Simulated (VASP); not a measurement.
# Mn3Si (P1) in VASP: further runs

Runs on Mn3Si. Level: PBEsol. Tasks: single point.

Everything below comes from runs of VASP 6.6.1. Logs are shortened: lines on timing, memory, paths and dates and some standing lists are left out, and cuts for length are marked.

**1. The cell of the first run**

The typed cell holds 16 atoms: a = 5.988 Å, b = 5.988 Å, c = 5.988 Å, α = 90.00°, β = 90.00°, γ = 90.00°.

**2. Single point, PBEsol**

Input file INCAR:

```
  PREC = Accurate
  ENCUT = 520
  EDIFF = 1E-6
  ISMEAR = -1
  SIGMA = 0.24
  LREAL = Auto
  LASPH = True
  NELM = 60
  ALGO = Normal
  ISIF = 2
  LWAVE = False
  LCHARG = False
  GGA = PS
  NBANDS = 100
```

Input file KPOINTS:

```
Automatic mesh
0
Gamma
  3 3 3
```

Input file POSCAR:

```
Mn3Si
1.0
    5.9875460000      0.0000000000      0.0000000000
    0.0000000000      5.9875460000      0.0000000000
    0.0000000000      0.0000000000      5.9875460000
Mn Si
12 4
Direct
    0.4108026894      0.5708348629      0.4135584094
    0.2361735509      0.3362980426      0.1564079842
    0.7056814261      0.7901400674      0.6420326458
   -0.0769263401      0.0538617991      0.3771328020
    0.6784248505      0.8343818987      0.0996401531
    0.1846833411      0.2794634062      0.5838786040
   -0.0249016876      0.6068763397     -0.0713814975
    0.7709836384      0.3707194901      0.6239116994
    0.2254011911      0.8482440051      0.1383538431
    0.4713283205      0.0617615297     -0.1422118511
    0.1962072609      0.8838679486      0.6329805232
    0.7528960947      0.3747111087      0.1367505152
   -0.0435737780      0.1113477876     -0.0782123428
    0.4542428568      0.5761291855     -0.1488589816
    0.4658669846      0.1084584569      0.3735587167
    0.0012526000      0.6126382996      0.3765315540
```

Potentials or basis: VASP PAW PBE potentials, release 64 (Mn_pv, Si).

Started as:

```console
cat potpaw_PBE.64/Mn_pv/POTCAR potpaw_PBE.64/Si/POTCAR > POTCAR
mpirun -np 1 vasp_std > vasp.out
```

OUTCAR:

```text
PREC = Accurate
   ENCUT = 520
   EDIFF = 1E-6
   ISMEAR = -1
   LREAL = Auto
   LASPH = True
   NELM = 60
   ISIF = 2
   GGA = PS

 ion  position               nearest neighbor table
   1  0.411  0.571  0.414-   2 2.33   6 2.43  16 2.47   9 2.59   3 2.59  11 2.62  14 2.63   8 2.77
                            15 2.80  12 2.88   5 2.93
   2  0.236  0.336  0.156-   1 2.33  15 2.33  16 2.54  13 2.57   6 2.60   7 2.63  14 2.67  10 2.81
                             4 2.85  12 2.91   9 2.92   9 3.07  12 3.10
   3  0.706  0.790  0.642-  14 2.34  10 2.51   8 2.54   4 2.59   1 2.59   7 2.60  16 2.61   5 2.76
                            15 2.88  13 2.96  11 2.99  11 3.10
   4  0.923  0.054  0.377-   6 2.41  11 2.46   8 2.57   5 2.58   3 2.59  12 2.61   9 2.61  16 2.68
                            13 2.76  15 2.76   2 2.85
   5  0.678  0.834  0.100-  10 2.34   7 2.46  14 2.53   4 2.58  13 2.58  15 2.65   9 2.72   3 2.76
                            12 2.80  16 2.87   1 2.93
   6  0.185  0.279  0.584-  15 2.34  11 2.39   4 2.41   1 2.43   8 2.55  16 2.59   2 2.60  13 2.64
                            10 2.71  14 2.88   7 3.11
   7  0.975  0.607  0.929-  12 2.29   9 2.43   5 2.46   3 2.60   8 2.61   2 2.63  16 2.69  11 2.76
                            14 2.91  13 2.97  13 3.02   6 3.11  14 3.16
   8  0.771  0.371  0.624-  16 2.49   3 2.54   6 2.55   4 2.57   7 2.61  13 2.61  14 2.64   1 2.77
                            15 2.84  12 2.92  10 2.93  12 3.07
   9  0.225  0.848  0.138-  16 2.41   7 2.43  15 2.55  10 2.57   1 2.59  13 2.60   4 2.61   5 2.72
                            14 2.74   2 2.92  11 2.97  11 3.04   2 3.07
  10  0.471  0.062  0.858-   5 2.34  11 2.38   3 2.51   9 2.57   6 2.71   2 2.81  14 2.91  15 2.91
                             8 2.93  13 2.94  12 3.02  14 3.08  15 3.10  13 3.12
  11  0.196  0.884  0.633-  10 2.38   6 2.39   4 2.46  16 2.52  15 2.61   1 2.62  13 2.63  14 2.74
                             7 2.76   9 2.97   3 2.99   9 3.04   3 3.10
  12  0.753  0.375  0.137-   7 2.29  13 2.37  16 2.51   4 2.61  15 2.74  14 2.75   5 2.80   1 2.88
                             2 2.91   8 2.92  10 3.02   8 3.07   2 3.10
  13  0.956  0.111  0.922-  12 2.37   2 2.57   5 2.58   9 2.60   8 2.61  11 2.63   6 2.64   4 2.76
                            10 2.94   3 2.96   7 2.97   7 3.02  10 3.12
  14  0.454  0.576  0.851-   3 2.34   5 2.53   1 2.63   8 2.64   2 2.67  11 2.74   9 2.74  12 2.75
                             6 2.88  10 2.91   7 2.91  10 3.08   7 3.16
  15  0.466  0.108  0.374-   2 2.33   6 2.34   9 2.55  11 2.61   5 2.65  12 2.74   4 2.76   1 2.80
                             8 2.84   3 2.88  10 2.91  10 3.10
  16  0.001  0.613  0.377-   9 2.41   1 2.47   8 2.49  12 2.51  11 2.52   2 2.54   6 2.59   3 2.61
                             4 2.68   7 2.69   5 2.87

  LATTYP: Found a simple cubic cell.
 ALAT       =     5.9875460000

  Lattice vectors:

 A1 = (   5.9875460000,   0.0000000000,   0.0000000000)
 A2 = (   0.0000000000,   5.9875460000,   0.0000000000)
 A3 = (   0.0000000000,   0.0000000000,   5.9875460000)

[... 156 lines left out ...]
   EMIN   =  10.00;   EMAX   =-10.00  energy-range for DOS
   EFERMI =   0.00;   METHOD = LEGACY
   ISMEAR =    -1;   SIGMA  =   0.24  broadening in eV -4-tet -1-fermi 0-gaus
   EFERMI_NEDOS =   21; number of points for ismear=-14 and -15
   IALGO  =     38    algorithm
   IMIX   =      4    mixing-type and parameters
     AMIX     =   0.40;   BMIX     =  1.00
     AMIX_MAG =   1.60;   BMIX_MAG =  1.00
  volume/ion in A,a.u.               =      13.42        90.54
  Fermi-wavevector in a.u.,A,eV,Ry     =   1.520555  2.873432 31.457858  2.312087
  Thomas-Fermi vector in A             =   2.629390
   LORBIT       =      0    0 simple, 1 ext, 2 COOP (PROOUT), +10 PAW based schemes
   GGA     = PS    functional components
   LHFCALC =     F    Hartree Fock is set to
   AEXX    =    0.0000 exact exchange contribution
   IVDW    =     0    specifies the selected vdW correction
   LEPSILON=     F    determine dielectric tensor
   LRPA    =     F    only Hartree local field effects (RPA)
 non-spin polarized calculation
  energy-cutoff  :      520.00
  volume of cell :      214.66
 maximum number of plane-waves:      5794
 NGX is ok and might be reduce to    48
   NGX = 23   NGY = 23   NGZ = 23

 number of electron     172.0000028 magnetization

 Free energy of the ion-electron system (eV)
  ---------------------------------------------------
  ext. energy  EPLUGINS =         0.00000000
  ---------------------------------------------------
  free energy    TOTEN  =      -138.40434863 eV

  energy without entropy =     -133.31420762  energy(sigma->0) =     -135.85927812

 E-fermi :   8.4821     XC(G=0): -12.4887

 val. band max:        8.4683053448   @ k =  -0.3333   0.3333   0.0000
 cond. band min:       8.4821978887   @ k =   0.3333   0.0000   0.0000
 fundamental gap:      0.0138925439
 Fermi energy:         8.4821453335

 k-point     1 :       0.0000    0.0000    0.0000
  band No.  band energies     occupation
      1     -39.6416      2.00000
      2     -39.5908      2.00000
      3     -39.5677      2.00000
      4     -39.5321      2.00000
      5     -39.5033      2.00000
      6     -39.4893      2.00000
[... 1403 lines left out ...]
     97       9.0981      0.14267
     98       9.1273      0.12737
 [bands above 98 left out]

------------------------ aborting loop because EDIFF is reached ----------------------------------------

  FORCE on cell =-STRESS in cart. coord.  units (eV):
  Direction    XX          YY          ZZ          XY          YZ          ZX
  --------------------------------------------------------------------------------------
  -------------------------------------------------------------------------------------
  Total      -40.4192742    -40.5054746    -42.0337497      0.0107191      0.5863706      0.1650474
  in kB     -301.6841571   -302.3275458   -313.7343904      0.0800058      4.3765934      1.2318919
  external PRESSURE =    -305.9153644 kB  Pullay stress =       0.0000000 kB

 VOLUME and BASIS-vectors are now :
 -----------------------------------------------------------------------------
  energy-cutoff  :      520.00
  volume of cell :      214.66
      direct lattice vectors                 reciprocal lattice vectors
     5.987546000  0.000000000  0.000000000     0.167013331  0.000000000  0.000000000
     0.000000000  5.987546000  0.000000000     0.000000000  0.167013331  0.000000000
     0.000000000  0.000000000  5.987546000     0.000000000  0.000000000  0.167013331

 POSITION                                       TOTAL-FORCE (eV/Angst)
 -----------------------------------------------------------------------------------
      2.45970      3.41790      2.47620         0.724218      0.173455      0.167840
      1.41410      2.01360      0.93650        -0.425184      0.221094     -0.910053
      4.22530      4.73100      3.84420         0.658752      1.041707     -0.558224
      5.52695      0.32250      2.25810        -0.259846     -0.113143     -0.529406
      4.06210      4.99590      0.59660         0.161954      0.095388      0.469521
      1.10580      1.67330      3.49600        -0.697307      1.069909      1.267487
[... 8 lines left out ...]
      2.78940      0.64940      2.23670         1.671178     -0.810413      0.133929
      0.00750      3.66820      2.25450        -0.892758     -0.050554      0.010854
 -----------------------------------------------------------------------------------
    total drift:                                0.003471      0.000162      0.006454

  FREE ENERGIE OF THE ION-ELECTRON SYSTEM (eV)
  ---------------------------------------------------
  free  energy   TOTEN  =      -138.4043486250 eV

  energy  without entropy=     -133.3142076230  energy(sigma->0) =     -135.85927812
```

stdout:

```text
POSCAR found type information on POSCAR MnSi
 POSCAR found :  2 types and      16 ions
 scaLAPACK will be used
 -----------------------------------------------------------------------------
[... 28 lines left out ...]
|     a few unoccupied bands to accelerate the convergence of                 |
|     molecular-dynamics runs (even for insulators or semiconductors),        |
|     since the presence of unoccupied bands improves wavefunction            |
|     prediction and helps to suppress 'band-crossings'.                      |
|                                                                             |
 -----------------------------------------------------------------------------
```

Wall time 11 min (1 thread of Intel Xeon 6975P-C (Granite Rapids), shared host); peak memory 0.43 GiB.

What came out:

```yaml
Free_energy: -138.4043 eV
Pressure: -30.6 GPa
Largest_force: 1.862 eV/Å
Band_gap_on_the_k_mesh: zero (bands 86 and 87 overlap by 0.08 eV)
```

Forces on the atoms (eV/Å):
```
Mn   0.724  0.173  0.168
Mn  -0.425  0.221 -0.910
Mn   0.659  1.042 -0.558
Mn  -0.260 -0.113 -0.529
Mn   0.162  0.095  0.470
Mn  -0.697  1.070  1.267
Mn   0.013  0.028 -0.191
Mn  -0.397 -0.379 -0.102
Mn   0.191  0.151 -0.476
Mn   0.202  0.207  0.233
Mn   0.548 -0.439  0.131
Mn  -0.849 -0.002  0.160
Si   0.116 -0.573 -0.441
Si  -0.765 -0.619  0.633
Si   1.671 -0.810  0.134
Si  -0.893 -0.051  0.011
```

Levels at points of the mesh, in eV from the Fermi level:
```csv
k point,band 81,band 82,band 83,band 84,band 85,band 86,band 87,band 88,band 89,band 90
"(0.00, 0.00, 0.00)",-0.31,-0.22,-0.08,-0.03,0.01,0.09,0.15,0.19,0.21,0.25
```

Caveat: the cell stands under tension; the atoms stand as in a frame of molecular dynamics; the PAW data sets were made with another functional, which shifts forces and pressure a little; the run has no spin polarisation. Spin polarisation is off, so any magnetic state and its effect on volume and gap are missing.

**3. Single point, PBEsol**

Input file INCAR:

```
SYSTEM = Mn3Si
PREC = Accurate
ENCUT = 520
EDIFF = 1E-6
ISMEAR = -1
SIGMA = 0.24
LREAL = Auto
LASPH = .True.
NELM = 80
ALGO = Normal
ISIF = 2
LWAVE = .False.
LCHARG = .True.
GGA = PS
LELF = .True.
LVHAR = .True.
NBANDS = 100
```

Input file KPOINTS:

```
regular mesh
0
Gamma
  3 3 3
  0 0 0
```

Input file POSCAR:

```
Mn3Si
1.0
    5.9875460000      0.0000000000      0.0000000000
    0.0000000000      5.9875460000      0.0000000000
    0.0000000000      0.0000000000      5.9875460000
Mn Si
12 4
Direct
    0.4213579319      0.6146090569      0.3624857329
    0.1966581969      0.3032461045      0.1371847498
    0.7244203218      0.8044364085      0.6462914857
   -0.0621790630      0.0547302685      0.3445652025
    0.7152846926      0.7998769446      0.1188132834
    0.2193219058      0.3016427765      0.6199534834
   -0.0049936986      0.6042375290     -0.0997069584
    0.7829918968      0.4026524389      0.6428343097
    0.2670877184      0.8754671780      0.0972518624
    0.4988521174      0.1495270349     -0.1505792189
    0.2320483216      0.8288871601      0.6239284007
    0.7045791381      0.3399556346      0.1260282593
   -0.0608930604      0.0827384040     -0.1192141154
    0.4481134675      0.5663422043     -0.1345960432
    0.4987686107      0.0743209321      0.4267691639
    0.0034738773      0.6048888810      0.3479555731
```

Potentials or basis: VASP PAW PBE potentials, release 64 (Mn_pv, Si).

Started as:

```console
cat potpaw_PBE.64/Mn_pv/POTCAR potpaw_PBE.64/Si/POTCAR > POTCAR
mpirun -np 1 vasp_std > vasp.out
```

It took 13 min on 1 thread of Intel Xeon 6975P-C (Granite Rapids), shared host; peak memory 0.43 GiB.

The run converged. Its results:

```
Free energy            : -139.0446 eV
Pressure               : -33.0 GPa
Largest force          : 0.960 eV/Å
Band gap on the k mesh : zero (bands 86 and 87 overlap by 0.05 eV)
```

Forces on the atoms (eV/Å):
```
Mn   0.331  0.032 -0.064
Mn   0.489 -0.050 -0.005
Mn   0.145  0.009 -0.265
Mn  -0.037 -0.088 -0.097
Mn  -0.268  0.602  0.060
Mn  -0.508  0.475  0.165
Mn   0.240 -0.134  0.239
Mn  -0.438 -0.429 -0.217
Mn  -0.271 -0.056  0.229
Mn   0.103 -0.476  0.177
Mn  -0.292  0.106  0.279
Mn   0.134 -0.095  0.134
Si   0.329 -0.204 -0.056
Si  -0.047 -0.012  0.184
Si   0.352  0.241 -0.860
Si  -0.263  0.081  0.097
```

Stress tensor (GPa, compression positive):
```
-32.47  -0.11  -0.07
 -0.11 -32.83  -0.09
 -0.07  -0.09 -33.83
```

Levels at points of the mesh, in eV from the Fermi level:
```csv
k point,band 81,band 82,band 83,band 84,band 85,band 86,band 87,band 88,band 89,band 90
"(0.00, 0.00, 0.00)",-0.28,-0.21,-0.14,-0.05,0.04,0.08,0.15,0.21,0.23,0.30
```

Caveat: the cell stands under tension; the atoms stand as in a frame of molecular dynamics; the PAW data sets were made with another functional, which shifts forces and pressure a little; the run has no spin polarisation. Spin polarisation is off, so any magnetic state and its effect on volume and gap are missing.

The «fundamental gap» in VASP's log is the distance between the sampled levels on either side of the Fermi energy, which even a metal has on a finite mesh.

A second look at the settings:

The output of the VASP runs behind these results holds a warning:

```
Your highest band is occupied at some k-points! Unless you are
performing a calculation for an insulator or semiconductor, without
unoccupied bands, you have included TOO FEW BANDS!! Please increase
the parameter NBANDS in file INCAR to ensure that the highest band
is unoccupied at all k-points. It is always recommended to include
a few unoccupied bands to accelerate the convergence of
molecular-dynamics runs (even for insulators or semiconductors),
since the presence of unoccupied bands improves wavefunction
prediction and helps to suppress 'band-crossings'.
```

With so few bands the highest one wasn't always empty. A run without an empty band can't tell whether further states should be occupied, and if they should, its results are off.

Each run in the table below was done again with the change shown and all else as before. The warning no longer appears.

| run | change | quantity | first run | second run |
| --- | --- | --- | --- | --- |
| Mn3Si, PBEsol, 3×3×3 mesh, LELF .TRUE., LVHAR .TRUE. | NBANDS 100 → 140 | energy per atom, σ → 0 (eV) | -8.5363 | -8.5332 |
| Mn3Si, PBEsol, 3×3×3 mesh | NBANDS 100 → 140 | energy per atom, σ → 0 (eV) | -8.4912 | -8.4882 |

As far as this setting goes, the second runs' values are the better ones. The other settings and the input cells are as before, and weren't tested. What the text above works out from the first values needs another look.

All runs used VASP 6.6.1, the later ones in a build with local bug fixes that don't change this comparison. The second runs took 14 min to 19 min each on one core of an Intel Xeon, on a shared host.
